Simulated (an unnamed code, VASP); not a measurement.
# MgCdSeS in two plane-wave programs, part 3 of 3

One calculation is typed for both programs; each brings its own data sets. How far apart do they land? The cell is invented: As first built, before any earlier steps moved the atoms (in the runner's words): it takes the ZnCdSeS structure with some of its atoms replaced by other elements, volume scaled by an estimate. It may not be a known or stable phase. The cell is taken from a series of VASP runs on this material, whose earlier steps may have relaxed, scaled or displaced it; both programs get it as it stands. Valence electrons are named where the data sets of a main pair hold unlike numbers.

VASP 6.6.1 and the unnamed code.

So far. Step 2 (unnamed code: single point, PBE with D3(BJ)): The run ends at a pressure of 0.06 GPa, with forces up to 0.045 eV/Å. Step 6 (VASP: band structure, PBE with D3(BJ), spin-orbit …): The run ends at a pressure of -0.01 GPa, with forces up to 0.0079 eV/Å.

### 11. VASP: dielectric response, PBE with D3(BJ)

Level of this step: PBE with D3(BJ); plane waves and PAW (Cd, Se, S, Mg); invented cell (VASP).

The same cell, functional and mesh now go to VASP, with its own data sets.

Contents of INCAR:

```
SYSTEM = MgCdSeS
PREC = Accurate
ENCUT = 400
EDIFF = 1E-08
NELM = 100
ISMEAR = 0
SIGMA = 0.01
LREAL = .FALSE.
ALGO = Normal
GGA = PE
IVDW = 12
NBANDS = 19
LORBIT = 11
LWAVE = .FALSE.
LCHARG = .FALSE.
KPAR = 2
LEPSILON = .TRUE.
```

Contents of POSCAR:

```
MgCdSeS
1.0
    4.1477180915     -0.0000000035      0.0000000000
   -2.0738595516      3.5920294095      0.0000000000
    0.0000000000      0.0000000000      6.7863525304
Cd Se S Mg
1 1 1 1
Direct
    0.0000000000      0.0000000000      0.5157483855
    0.3333333300      0.6666666700      0.3624382654
    0.0000000000      0.0000000000      0.8895062893
    0.3333333300      0.6666666700      0.9843070599
```

Contents of KPOINTS:

```
Automatic mesh
0
Gamma
7 7 4
0 0 0
```

PAW data sets: Cd, Se, S and Mg (PBE family, release 64).

Launch:

```
$ mpirun -np 2 vasp_std
```

Numbers of over 12 decimals in the logs are rounded to 6 here.

What it wrote:

```text
[... set-up lines as in an earlier step ...]
 entering main loop
       N       E                     dE             d eps       ncg     rms          rms(c)
DAV:   1     0.119251628287E+03    0.11925E+03   -0.98056E+03  1064   0.946E+02
DAV:   2    -0.756478207491E+01   -0.12682E+03   -0.12338E+03  1234   0.235E+02
DAV:   3    -0.146645006490E+02   -0.70997E+01   -0.70789E+01  1305   0.560E+01
DAV:   4    -0.147235703610E+02   -0.59070E-01   -0.59049E-01  1326   0.527E+00
[...]
DAV:  15    -0.137697966019E+02   -0.24597E-06   -0.56567E-07  1176   0.518E-03    0.103E-03
DAV:  16    -0.137697965885E+02    0.13476E-07   -0.28085E-08  1258   0.126E-03    0.656E-04
DAV:  17    -0.137697965856E+02    0.28876E-08   -0.15054E-08  1006   0.752E-04
   1 F= -.14951837E+02 E0= -.14951837E+02  d E =-.644991E-38
 Linear response reoptimize wavefunctions to high precision
DAV:   1    -0.137697965898E+02    0.11820E+01   -0.31285E-09  1118   0.452E-04
DAV:   2    -0.137697965898E+02   -0.73896E-10   -0.16793E-10   625   0.111E-04
 Linear response G [H, r] |phi>, progress :
  Direction:   1
[...]
RMM:  13    -0.143694397515E+01    0.25451E-06    0.16055E-06  2884   0.586E-05    0.100E-05
RMM:  14    -0.143694360915E+01    0.36599E-06    0.14374E-06  2172   0.412E-05    0.276E-06
 change of polarisation eV/A/(eV/A) component  2 :    -0.491     2.613    -0.000
 dielectric tensor                  component  2 :    -0.879     5.676    -0.000
 Linear response to external field, progress :
  Direction:   3
       N       E                     dE             d eps       ncg     rms          rms(c)
RMM:   1    -0.132992690861E+01   -0.13299E+01   -0.52250E+00  2025   0.388E+00
RMM:   2    -0.137697063563E+01   -0.47044E-01   -0.30382E-02  1854   0.744E-01    0.212E+00
RMM:   3    -0.126690388325E+01    0.11007E+00   -0.15425E-01  1773   0.153E+00    0.110E+00
RMM:   4    -0.130079935322E+01   -0.33895E-01   -0.82577E-02  1819   0.119E+00    0.369E-01
[...]
RMM:  12    -0.135514054739E+01   -0.20987E-05    0.15287E-07  1794   0.464E-04    0.785E-05
RMM:  13    -0.135513603470E+01    0.45127E-05    0.45089E-07  1548   0.110E-04    0.291E-05
RMM:  14    -0.135513463717E+01    0.13975E-05    0.14720E-08  1217   0.644E-05    0.562E-06
 change of polarisation eV/A/(eV/A) component  3 :    -0.109    -0.200     2.456
 dielectric tensor                  component  3 :    -0.195    -0.357     5.395
 Born effective charges drift removed
```

From OUTCAR (step 11):

```text
  Total       0.00628     0.00628    -0.03384    -0.00000    -0.00000     0.00000
  in kB       0.09946     0.09946    -0.53627    -0.00000    -0.00000     0.00000
  external pressure =       -0.11 kB  Pullay stress =        0.00 kB

 POSITION                                       TOTAL-FORCE (eV/Angst)
 -----------------------------------------------------------------------------------
      0.00000      0.00000      3.50005         0.000000     -0.000000      0.003544
     -0.00000      2.39469      2.45963         0.000000      0.000000     -0.000240
      0.00000      0.00000      6.03650        -0.000000      0.000000      0.005763
     -0.00000      2.39469      6.67985        -0.000000      0.000000     -0.009066
 -----------------------------------------------------------------------------------
    total drift:                                0.000014     -0.000001      0.000151

 Edisp (eV)   -1.18204

 Edisp (eV)   -1.18204

 MACROSCOPIC STATIC DIELECTRIC TENSOR (including local field effects in DFT)
 ------------------------------------------------------
           5.676366    -0.000001     0.000000
          -0.000001     5.676367    -0.000000
           0.000000     0.000000     5.395185
 ------------------------------------------------------

[... 1 part as in an earlier step ...]

[... 1 further part left out ...]
```

Energies printed during the response cycles are not total energies of the cell. The dielectric response converges more slowly with the mesh than energies do, so tensor and charges may still move on a finer one.

### 12. Comparison

What differs besides the data sets and the points named for the pairs above, as far as they apply: VASP's response is taken on the typed mesh, the unnamed code refines its own for the field response alone; the data sets hold 52 valence electrons in the unnamed code (on its default PAW (the set named soft_2) files) and 26 in VASP. Total energies have different zeros and are not compared.

Compared:

```
                                     quantity  unnamed  VASP  difference
                                        ε∞ xx    5.46   5.68     -3.79 %
                                        ε∞ yy    5.46   5.68     -3.79 %
                                        ε∞ zz    5.37   5.40     -0.42 %
Born charge of Cd1 (mean of the diagonal) (e)    2.05   2.07       -0.02
Born charge of Se2 (mean of the diagonal) (e)   -2.02  -2.05       +0.03
 Born charge of S3 (mean of the diagonal) (e)   -2.00  -2.01        0.00
Born charge of Mg4 (mean of the diagonal) (e)    1.98   1.99       -0.01
```

### 13. Outcome

```
r.m.s. force difference (single point, PBE with D3(BJ))                        : 17 meV/Å
r.m.s. force difference (band structure, PBE with D3(BJ), spin-orbit coupling) : 18 meV/Å
difference in ε∞ xx (dielectric response, PBE with D3(BJ))                     : -3.8 %
```

**Reading.** The r.m.s. force difference is 18 meV/Å (band structure, PBE with D3(BJ), spin-orbit coupling), beyond the 12 meV/Å picked in this series as the mark of a large difference. The data sets hold unlike numbers of valence electrons (52 in the unnamed code and 26 in VASP), so part of the differences comes from the potentials. Single point, PBE with D3(BJ), the unnamed code's larger PAW set (cutoff 760 eV): the difference in pressure goes from 0.076 to 0.096 GPa; the difference in gap on the k mesh goes from 0.0044 to 0.0022 eV. Single point, PBE with D3(BJ), norm-conserving potentials (cutoff 1170 eV): the difference in gap on the k mesh goes from 0.0044 to 7.7e-4 eV. Band structure, PBE with D3(BJ), spin-orbit coupling, the unnamed code's larger PAW set (cutoff 760 eV): the difference in gap over the path points goes from 0.0036 to 0.0013 eV. Band structure, PBE with D3(BJ), spin-orbit coupling, norm-conserving potentials (cutoff 1388 eV): the difference in pressure goes from 0.066 to 0.16 GPa; the difference in gap over the path points goes from 0.0036 to -0.0020 eV. 3 further runs of this series are not shown here. How closely two codes agree says nothing of how well the functional describes the real material.

### A fault in the set-up: too coarse a k mesh for the dielectric tensor

The dielectric tensor of VASP's dielectric run in step 11 comes from a 7×7×4 mesh. It converges far more slowly with the k mesh than the energy does, because the transitions with the least energy weigh most and often lie in a small part of the zone. VASP doesn't warn of that, so only denser meshes can show it.

The rerun has a denser mesh.

KPOINTS:

```
Automatic mesh
0
Gamma
14 14 8
0 0 0
```

VASP rounds the bands to 24 for these ranks. The runs side by side:

| run | k mesh | ε∞ xx | ε∞ zz | Born charge xx of the first Se (e) | Born charge zz of the first Se (e) |
| --- | --- | --- | --- | --- | --- |
| first run | 7×7×4 | 5.676 | 5.395 | -2.073 | -2.011 |
| the same again | 7×7×4 | 5.676 | 5.395 | -2.073 | -2.011 |
| test | 11×11×6 | 5.459 | 5.349 | -2.034 | -2.009 |
| rerun | 14×14×8 | 5.440 | 5.344 | -2.031 | -2.009 |

The last two rows agree within 0.020 in ε∞ and 0.003 e, so these results are converged in this setting to about that. The first run was on 2 MPI ranks of AMD EPYC 7R43 (Zen 3), shared host. The new runs used another build of VASP 6.6.1, on 16 MPI ranks of AMD EPYC (Zen 4) in a virtual machine, shared host.

ε∞ xx goes from 5.676 to 5.440 (-4.2 %). The new values replace the first ones. The other numbers above are still those of the first settings.

Beside the unnamed code, whose run is unchanged and keeps its own mesh (differences are the unnamed code less VASP):

| quantity | unnamed code | VASP, first | VASP, rerun | difference, first | difference, rerun |
| --- | --- | --- | --- | --- | --- |
| ε∞ xx | 5.461 | 5.676 | 5.440 | -0.215 | +0.021 |
| ε∞ zz | 5.372 | 5.395 | 5.344 | -0.023 | +0.028 |
| mean Born charge of the first Cd (e) | 2.052 | 2.073 | 2.054 | -0.021 | -0.002 |
| mean Born charge of the first Se (e) | -2.024 | -2.052 | -2.024 | +0.028 | 0.000 |
| mean Born charge of the first S (e) | -2.004 | -2.006 | -2.008 | +0.002 | +0.004 |
| mean Born charge of the first Mg (e) | 1.976 | 1.985 | 1.979 | -0.009 | -0.002 |

The rerun lies closer to the unnamed code in some rows, and farther from it in others.

[Lines on the potential files, build, host, timing and source positions are cut from VASP's logs without a mark.]

[Logs are printed without paths, hosts, clocks, repeated set-up lines and the standing remarks that a program may print on its own settings, such as how far it seeks lower states.]

[Hosts, paths, dates, database ids (printed as entryN), source tags and the programs' standing remarks are cut or masked in the printed files.]
